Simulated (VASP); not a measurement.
Crystal: InSb5.

```
CELL_PARAMETERS angstrom
3.38452 0.00000 0.00000
0.00000 3.38452 0.00000
0.00000 0.00000 14.18135
ATOMIC_POSITIONS crystal
In 0.50000 0.50000 0.00000
Sb 0.50000 0.50000 0.33460
Sb 0.50000 0.50000 0.66540
Sb 0.00000 0.00000 0.17175
Sb 0.00000 0.00000 0.82825
Sb 0.00000 0.00000 0.50000
```

The cell was built from a structure type or drawn by symmetry, and may not be a known phase.

- Program: VASP 6.6.1
- Task: relaxation of cell and atoms
- Functional: PBE
- Potentials or basis: VASP PAW PBE potentials, release 64 (In_d, Sb)
- Cutoff: 600 eV
- k mesh: 6 × 6 × 2
- Occupations: gaussian, width 0.1 eV
- Spin: no spin polarisation

At the start: pressure 0.9 GPa; volume 27.07 Å³/atom.

How do energy, volume and symmetry change on relaxing?

Over 8 steps the energy falls by 3.6 meV/atom and the volume is 27.48 Å³/atom (+1.5 %); space group P4/mmm (No. 123, to 0.1 Å) before and after.

The path:
```
step  energy change (eV)  largest force (eV/Å)  pressure (GPa)  volume (Å³)
   1              0.0000                0.0601            0.93       162.45
   2             -0.0131                0.0694           -0.35       166.15
   3             -0.0133                0.0695           -0.28       165.86
   4             -0.0184                0.0657           -0.21       165.67
   5             -0.0206                0.0616           -0.13       165.44
   6             -0.0212                0.0506            0.09       164.78
   7             -0.0212                0.0501            0.11       164.75
   8             -0.0218                0.0360            0.08       164.86
```

Final structure:
```xyz
6
Lattice="3.3702 0.0000 0.0000 0.0000 3.3702 0.0000 0.0000 0.0000 14.5145" Properties=species:S:1:pos:R:3 pbc="T T T"
In    1.6851    1.6851    0.0000
Sb    1.6851    1.6851    4.8770
Sb    1.6851    1.6851    9.6376
Sb    0.0000    0.0000    2.4911
Sb    0.0000    0.0000   12.0235
Sb    3.3702    0.0000    7.2573
```

Caveat: the highest band isn't always empty, so the run may have too few bands.

The PBE cell relaxation behind this (6 atoms in its input) took 9 min on one MPI rank of Intel Xeon Platinum 8259CL (Skylake/Cascade Lake). Command: `mpirun -np 1 vasp_std > vasp.out`. The host was shared with other jobs, which can slow a run.

Checking the settings:

The output of the VASP run above holds a warning:

```
Your highest band is occupied at some k-points! Unless you are
performing a calculation for an insulator or semiconductor, without
unoccupied bands, you have included TOO FEW BANDS!! Please increase
the parameter NBANDS in file INCAR to ensure that the highest band
is unoccupied at all k-points. It is always recommended to include
a few unoccupied bands to accelerate the convergence of
molecular-dynamics runs (even for insulators or semiconductors),
since the presence of unoccupied bands improves wavefunction
prediction and helps to suppress 'band-crossings'.
```

With 23 bands the highest one wasn't always empty. A run without an empty band can't tell whether further states should be occupied, and if they should, its results are off.

So the calculation was run again with this line in the INCAR, all else as before:

```
NBANDS = 33
```

The warning no longer appears.

|  | first run | second run |
| --- | --- | --- |
| energy per atom, σ → 0 (eV) | -3.6363 | -3.6460 |
| relaxed volume per atom (Å³) | 27.48 | 27.48 |
| relaxed length of the first cell vector (Å) | 3.370 | 3.380 |
| relaxed length of the third cell vector (Å) | 14.515 | 14.433 |

With the change the energy per atom falls by 0.0097 eV. As far as this setting goes, the second run's values are the better ones. The other settings and the input cell are as before, and weren't tested. The table's cell vectors are those of the input file, which needn't be the axes named or drawn above.

Both runs used VASP 6.6.1, the later one in a build with local bug fixes that don't change this comparison. The second took 213 s on one core of an Intel Xeon 6975P-C, on a shared host.
